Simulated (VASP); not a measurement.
# SiC (F-43m) in VASP: a series of runs, part 2 of 2

VASP 6.6.1.

### 3 Optical spectrum, r2SCAN

File INCAR:

```
  PREC = Accurate
  ENCUT = 520
  EDIFF = 1E-7
  ISMEAR = 0
  SIGMA = 0.02
  LREAL = F
  LASPH = T
  NELM = 100
  ALGO = Normal
  ISIF = 2
  LWAVE = F
  LCHARG = F
  METAGGA = R2SCAN
  LMIXTAU = T
  LOPTICS = T
  NBANDS = 36
  NEDOS = 2000
  CSHIFT = 0.1
```

File KPOINTS:

```
regular mesh
0
Gamma
  18 18 18
```

File POSCAR:

```
SiC                                     
1.0
    0.0000000000      2.1775652688      2.1775652688
    2.1775652688      0.0000000000      2.1775652688
    2.1775652688      2.1775652688      0.0000000000
  Si              C             
     1     1
Direct
     0.0000000000000000    0.0000000000000000    0.0000000000000000
     0.2500000000000000    0.2500000000000000    0.2500000000000000
```

Potentials or basis: VASP PAW PBE potentials, release 64 (Si, C).

Command:

```sh
> cat potpaw_PBE.64/Si/POTCAR potpaw_PBE.64/C/POTCAR > POTCAR
> mpirun -np 1 vasp_std > vasp.out
```

OUTCAR:

```text
PREC = Accurate
   ENCUT = 520
   EDIFF = 1E-7
   ISMEAR = 0
   LREAL = F
   LASPH = T
   NELM = 100
   ISIF = 2
   METAGGA = R2SCAN

 ion  position               nearest neighbor table
   1  0.000  0.000  0.000-   2 1.89   2 1.89   2 1.89   2 1.89
   2  0.250  0.250  0.250-   1 1.89   1 1.89   1 1.89   1 1.89

  LATTYP: Found a face centered cubic cell.
 ALAT       =     4.3551305376

[... 797 lines left out ...]
     4.25246     8.98962     8.98962     8.98962    -0.00000    -0.00000     0.00000
     5.31558    12.30164    12.30164    12.30164    -0.00000    -0.00000     0.00000
[... 92 lines left out ...]
   104.18534     0.94933     0.94933     0.94933    -0.00000     0.00000    -0.00000
   105.24846     0.95042     0.95042     0.95042    -0.00000     0.00000    -0.00000

  frequency dependent IMAGINARY DIELECTRIC FUNCTION (independent particle, no local field effects) current-current
     E(ev)      X         Y         Z        XY        YZ        ZX
  --------------------------------------------------------------------------------------------------------------
     0.00000    20.75971    20.75971    20.75971    -0.00000     0.00000    -0.00000
     1.06312     1.07600     1.07600     1.07600    -0.00000     0.00000    -0.00000
     2.12623     0.60351     0.60351     0.60351    -0.00000     0.00000    -0.00000
     3.18935     0.50141     0.50141     0.50141    -0.00000     0.00000     0.00000
     4.25246     0.56943     0.56943     0.56943    -0.00000     0.00000     0.00000
     5.31558     2.34726     2.34726     2.34726    -0.00000    -0.00000     0.00000
[... 92 lines left out ...]
   104.18534     0.00001     0.00001     0.00001    -0.00000    -0.00000     0.00000
   105.24846     0.00001     0.00001     0.00001    -0.00000    -0.00000     0.00000

  frequency dependent      REAL DIELECTRIC FUNCTION (independent particle, no local field effects) current-current
     E(ev)        X           Y           Z          XY          YZ          ZX
  --------------------------------------------------------------------------------------------------------------
     0.00000     6.51378     6.51378     6.51378     0.00000    -0.00000     0.00000
     1.06312     6.61354     6.61354     6.61354     0.00000    -0.00000     0.00000
     2.12623     6.94171     6.94171     6.94171     0.00000    -0.00000     0.00000
     3.18935     7.60980     7.60980     7.60980     0.00000    -0.00000     0.00000
     4.25246     8.97935     8.97935     8.97935     0.00000    -0.00000     0.00000
     5.31558    12.22825    12.22825    12.22825     0.00000     0.00000     0.00000
[... 92 lines left out ...]
   104.18534     0.94934     0.94934     0.94934    -0.00000     0.00000    -0.00000
   105.24846     0.95042     0.95042     0.95042    -0.00000     0.00000    -0.00000
```

OSZICAR:

```text
N       E                     dE             d eps       ncg     rms          rms(c)
DAV:   1     0.118478743990E+02    0.11848E+02   -0.31771E+03 14240   0.194E+02
DAV:   2    -0.216232044228E+02   -0.33471E+02   -0.32001E+02 17500   0.667E+01
DAV:   3    -0.223275326814E+02   -0.70433E+00   -0.69961E+00 17240   0.758E+00
[... 14 lines left out ...]
DAV:  18    -0.193270821099E+02    0.21447E-05   -0.48051E-08 14532   0.558E-04    0.724E-04
DAV:  19    -0.193270829097E+02   -0.79979E-06   -0.26726E-09  8988   0.146E-04    0.395E-04
DAV:  20    -0.193270825495E+02    0.36021E-06   -0.12265E-09  8680   0.780E-05    0.107E-04
DAV:  21    -0.193270828572E+02   -0.30775E-06   -0.37522E-10  8460   0.540E-05    0.370E-05
DAV:  22    -0.193270827806E+02    0.76613E-07   -0.13774E-11  8260   0.124E-05
   1 F= -.19327083E+02 E0= -.19327083E+02  d E =-.148733E-13
 imaginary and real dielectric function
```

stdout:

```text
POSCAR found type information on POSCAR SiC
 POSCAR found :  2 types and       2 ions
 scaLAPACK will be used
 -----------------------------------------------------------------------------
|                                                                             |
|                                                                             |
|     You enforced a specific xc type in the INCAR file but a different [...] |
|     I HOPE YOU KNOW WHAT YOU ARE DOING!                                     |
|                                                                             |
 -----------------------------------------------------------------------------

 LDA part: xc-table for (None), standard interpolation
 POSCAR, INCAR and KPOINTS ok, starting setup
 FFT: planning ... GRIDC
 FFT: planning ... GRID_SOFT
 FFT: planning ... GRID
 WAVECAR not read
 entering main loop
 optical routines
 imaginary and real dielectric function
 direction            1
 direction            2
 direction            3
```

Run time: 3.5 min. Hardware: 1 thread of Intel Xeon 6975P-C (Granite Rapids), shared host; peak memory 0.26 GiB.

What came out:

| Quantity | Value |
| --- | --- |
| Free energy | -19.3271 eV |
| Pressure | 0.0 GPa |
| Band gap on the k mesh | 1.72 eV, indirect (least direct gap 5.06 eV) |

Dielectric function (mean over the directions given):
| energy (eV) | real part | imaginary part |
| --- | --- | --- |
| 0.27 | 6.52 | 0.00 |
| 0.74 | 6.57 | 0.01 |
| 1.28 | 6.66 | 0.02 |
| 1.75 | 6.80 | 0.03 |
| 2.29 | 7.02 | 0.05 |
| 2.76 | 7.29 | 0.07 |
| 3.30 | 7.71 | 0.09 |
| 3.77 | 8.24 | 0.13 |
| 4.31 | 9.09 | 0.20 |
| 4.78 | 10.40 | 0.39 |
| 5.32 | 12.30 | 1.92 |
| 5.79 | 13.19 | 4.41 |
| 6.33 | 14.44 | 7.39 |
| 6.80 | 13.96 | 12.94 |
| 7.34 | 7.77 | 20.25 |
| 7.81 | -2.78 | 13.52 |
| 8.35 | -0.52 | 10.46 |
| 8.82 | 0.34 | 15.44 |
| 9.36 | -3.16 | 11.50 |
| 9.83 | -5.08 | 9.40 |
| 10.37 | -4.46 | 6.90 |
| 10.84 | -4.60 | 5.16 |
| 11.38 | -2.72 | 3.46 |
| 11.85 | -3.30 | 4.11 |
| 12.39 | -3.23 | 2.69 |
| 12.86 | -2.46 | 2.42 |
| 13.40 | -2.30 | 2.54 |
| 13.87 | -2.40 | 2.32 |
| 14.41 | -2.20 | 1.43 |
| 14.88 | -1.62 | 1.63 |
| 15.42 | -1.53 | 1.25 |
| 15.89 | -1.37 | 1.27 |
| 16.43 | -1.37 | 1.01 |
| 16.90 | -1.28 | 0.70 |
| 17.44 | -1.08 | 0.70 |
| 17.91 | -0.93 | 0.54 |
| 18.45 | -0.77 | 0.47 |
| 18.92 | -0.64 | 0.44 |
| 19.45 | -0.58 | 0.41 |
| 19.99 | -0.51 | 0.36 |

Caveat: independent-particle spectra lack excitons; the PAW data sets were made with another functional, which shifts forces and pressure a little.

### 4 Dielectric tensor, r2SCAN

Edit INCAR of step 3 so:

```diff
@@ -14,5 +14,2 @@
   LMIXTAU = T
-  LOPTICS = T
-  NBANDS = 36
-  NEDOS = 2000
-  CSHIFT = 0.1
+  LCALCEPS = T
```

File KPOINTS:

```
regular mesh
0
Gamma
  12 12 12
```

POSCAR is that of step 3.

Potentials or basis: VASP PAW PBE potentials, release 64 (Si, C).

Command:

```sh
> cat potpaw_PBE.64/Si/POTCAR potpaw_PBE.64/C/POTCAR > POTCAR
> mpirun -np 1 vasp_std > vasp.out
```

OUTCAR:

```text
PREC = Accurate
   ENCUT = 520
   EDIFF = 1E-7
   ISMEAR = 0
   LREAL = F
   LASPH = T
   NELM = 100
   ISIF = 2
   METAGGA = R2SCAN

 ion  position               nearest neighbor table
   1  0.000  0.000  0.000-   2 1.89   2 1.89   2 1.89   2 1.89
   2  0.250  0.250  0.250-   1 1.89   1 1.89   1 1.89   1 1.89

  LATTYP: Found a face centered cubic cell.
 ALAT       =     4.3551305376

  Lattice vectors:

 A1 = (   0.0000000000,   2.1775652688,   2.1775652688)
 A2 = (   2.1775652688,   0.0000000000,   2.1775652688)
 A3 = (   2.1775652688,   2.1775652688,   0.0000000000)

Analysis of symmetry for initial positions (statically):
=====================================================================
 Subroutine PRICEL returns:
 Original cell was already a primitive cell.

 Routine SETGRP: Setting up the symmetry group for a
[... 459 lines left out ...]
  x     0.00000    -0.00000    -0.00000     0.00000    -1.29469     0.00000
  y    -0.00000     0.00000    -0.00000     0.00000    -0.00000    -1.29469
  z    -0.00000    -0.00000     0.00000    -1.29469    -0.00000    -0.00000

 PIEZOELECTRIC TENSOR (including local field effects) (C/m^2)
          XX          YY          ZZ          XY          YZ          ZX
  --------------------------------------------------------------------------------
  x     0.00000    -0.00000    -0.00000     0.00000    -1.00446     0.00000
  y    -0.00000     0.00000    -0.00000     0.00000    -0.00000    -1.00446
  z    -0.00000    -0.00000     0.00000    -1.00446    -0.00000    -0.00000

 BORN EFFECTIVE CHARGES (including local field effects) (in |e|, cummulative output)
 ---------------------------------------------------------------------------------
 ion    1
    1     2.75821     0.00000     0.00000
    2     0.00000     2.75821     0.00000
    3    -0.00000     0.00000     2.75821
 ion    2
    1    -2.75821     0.00000     0.00000
    2     0.00000    -2.75821     0.00000
    3     0.00000     0.00000    -2.75821

  FORCE on cell =-STRESS in cart. coord.  units (eV):
  Direction    XX          YY          ZZ          XY          YZ          ZX
  --------------------------------------------------------------------------------------
  -------------------------------------------------------------------------------------
  Total        0.0004349      0.0004349      0.0004349      0.0000000     -0.0000000      0.0000000
  in kB        0.0337387      0.0337387      0.0337387      0.0000000     -0.0000000      0.0000000
  external PRESSURE =       0.0337387 kB  Pullay stress =       0.0000000 kB

 VOLUME and BASIS-vectors are now :
 -----------------------------------------------------------------------------
  energy-cutoff  :      520.00
  volume of cell :       20.65
      direct lattice vectors                 reciprocal lattice vectors
     0.000000000  2.177565269  2.177565269    -0.229614243  0.229614243  0.229614243
     2.177565269  0.000000000  2.177565269     0.229614243 -0.229614243  0.229614243
     2.177565269  2.177565269  0.000000000     0.229614243  0.229614243 -0.229614243

 POSITION                                       TOTAL-FORCE (eV/Angst)
 -----------------------------------------------------------------------------------
      0.00000      0.00000      0.00000        -0.000000     -0.000000     -0.000000
      1.08878      1.08878      1.08878         0.000000      0.000000      0.000000
 -----------------------------------------------------------------------------------
    total drift:                               -0.000001     -0.000001     -0.000001

  FREE ENERGIE OF THE ION-ELECTRON SYSTEM (eV)
  ---------------------------------------------------
  free  energy   TOTEN  =       -19.3271087950 eV

  energy  without entropy=      -19.3271087950  energy(sigma->0) =      -19.32710880
```

OSZICAR:

```text
N       E                     dE             d eps       ncg     rms          rms(c)
DAV:   1    -0.108233514588E+01   -0.10823E+01   -0.42976E+03  1200   0.867E+02
DAV:   2    -0.219791429375E+02   -0.20897E+02   -0.19905E+02  1648   0.111E+02
DAV:   3    -0.223274182865E+02   -0.34828E+00   -0.34828E+00  1328   0.174E+01
[... 50 lines left out ...]
DMP:   4    -0.193271057648E+02   -0.43840E-05   -0.26895E-05  3808   0.347E-05   0.626E-05
DMP:   5    -0.193271076578E+02   -0.18930E-05   -0.13025E-05  3808   0.184E-05   0.273E-05
DMP:   6    -0.193271085265E+02   -0.86868E-06   -0.47961E-06  3808   0.638E-06   0.108E-05
DMP:   7    -0.193271087780E+02   -0.25149E-06   -0.98553E-07  3808   0.218E-06   0.540E-07
DMP:   8    -0.193271087950E+02   -0.17039E-07   -0.36923E-07  3808   0.177E-06  -0.163E-06
   1 F= -.19327109E+02 E0= -.19327109E+02  d E =-.158620E-15
```

stdout:

```text
POSCAR found type information on POSCAR SiC
 POSCAR found :  2 types and       2 ions
 scaLAPACK will be used
 -----------------------------------------------------------------------------
|                                                                             |
[... 105 lines left out ...]
|                                                                             |
|     Possible SOLUTIONS:                                                     |
|      ) Choose a smaller electric field.                                     |
[... 4 lines left out ...]
 final diagonalization occupied
 p_tot=(  0.436E+01  0.436E+01  0.436E+01 )
 p_tot=(  0.436E+01  0.436E+01  0.436E+01 )
dp_tot=(  0.000E+00  0.000E+00  0.000E+00 )  diag[e(oo)]=(    ---      ---    1.00000 )
 p_
```

Wall time 12 min (1 thread of Intel Xeon 6975P-C (Granite Rapids), shared host); peak memory 0.48 GiB.

What came out:

* Band gap on the k mesh: 1.72 eV, indirect (least direct gap 5.06 eV)
* Electronic dielectric tensor (diagonal): 6.67
* Born charges (mean of the diagonal): Si +2.76; C -2.76 e

Electronic dielectric tensor:
```
6.67 0.00 0.00
0.00 6.67 0.00
0.00 0.00 6.67
```

Born effective charge tensors (e):
atom 1, Si
```
2.76 0.00 0.00
0.00 2.76 0.00
0.00 0.00 2.76
```
atom 2, C
```
-2.76  0.00  0.00
 0.00 -2.76  0.00
 0.00  0.00 -2.76
```

Dipole moments of the cell (e·Å, modulo the quantum; the electronic one includes what the last applied field induces): ionic 4.355, 4.355, 4.355; electronic 0.001, 0.001, 0.008

Caveat: the PAW data sets were made with another functional, which shifts forces and pressure a little.

### 5 Summary

| task | k mesh | gap on the mesh (eV) | pressure (GPa) |
| --- | --- | --- | --- |
| band structure | 12 × 12 × 12 | 1.72 | 0.0 |
| optical spectrum | 18 × 18 × 18 | 1.72 | 0.0 |
| dielectric tensor | 12 × 12 × 12 | 1.72 | - |

Alike in all rows: level r2SCAN; potentials or basis VASP PAW PBE potentials, release 64 (Si, C); no spin polarisation; cell as given; cutoff (eV) 520; smearing gaussian 0.02 eV.

Without relaxation the gap runs from 1.72 eV (r2SCAN) to 1.72 eV (r2SCAN); the meshes differ, which moves gaps too.

Caveats: the PAW data sets were made with another functional, which shifts forces and pressure a little; independent-particle spectra lack excitons (some runs).

Absolute energies hang on the potentials; compare differences alone.

### 6 How close it comes

Step 2. Against the measured gap of SiC, 2.4 eV (indirect; quoted in “Insight into the structural, elastic and electronic properties of a new orthorhombic 6O-SiC polytype”, 2020, pmc:7200658), the calculated 1.72 eV is off by -0.68 eV. The value is that of r2SCAN, without temperature or zero-point motion.

Step 3. Against the measured gap of SiC, 2.4 eV (indirect; quoted in “Insight into the structural, elastic and electronic properties of a new orthorhombic 6O-SiC polytype”, 2020, pmc:7200658), the calculated 1.72 eV is off by -0.68 eV. The value is that of r2SCAN on a finite k mesh, which can miss the band edges, without temperature or zero-point motion.

Step 4. Measured gap of SiC: 2.4 eV (indirect; quoted in “Insight into the structural, elastic and electronic properties of a new orthorhombic 6O-SiC polytype”, 2020, pmc:7200658). This calculation gives 1.72 eV (-0.68 eV). The value is that of r2SCAN on a finite k mesh, which can miss the band edges, without temperature or zero-point motion. Against the measured high-frequency dielectric constant of SiC, 6.49 (quoted in “Infrared properties of SiC particles”, 1999, arxiv:astro-ph/9903031), the calculated 6.67 is off by +2.8 %.

Follow-up:

There is a warning in the output of one of the VASP runs behind these results (SiC, r2SCAN, 12×12×12 mesh):

```
One or more components of EFIELD_PEAD are too large for comfort. In
all probability, you are too near to the onset of Zener tunneling.
Possible SOLUTIONS:
) Choose a smaller electric field.
) Use a less dense grid of k-points.
```

The finite field is too strong for this gap and k mesh. Near the onset of Zener tunnelling the polarised state is no longer stable, and the response needn't be linear. A weaker field also needs a tight EDIFF, as the signal shrinks with it.

So the calculation was run again with these lines in the INCAR, and nothing else changed:

```
EDIFF = 1E-08
EFIELD_PEAD = 0.002 0.002 0.002
```

The warning no longer appears.

|  | first run | second run |
| --- | --- | --- |
| electronic dielectric constant, mean of the diagonal | 6.67 | 6.67 |
| largest Born charge in size, mean of the diagonal (e) | 2.76 | 2.76 |

Here the values hardly move, which could only be known by checking.

Both runs used VASP 6.6.1, the later one in a build with local bug fixes. The second took 22 min on one core of an Intel Xeon Platinum 8375C, on a shared host.
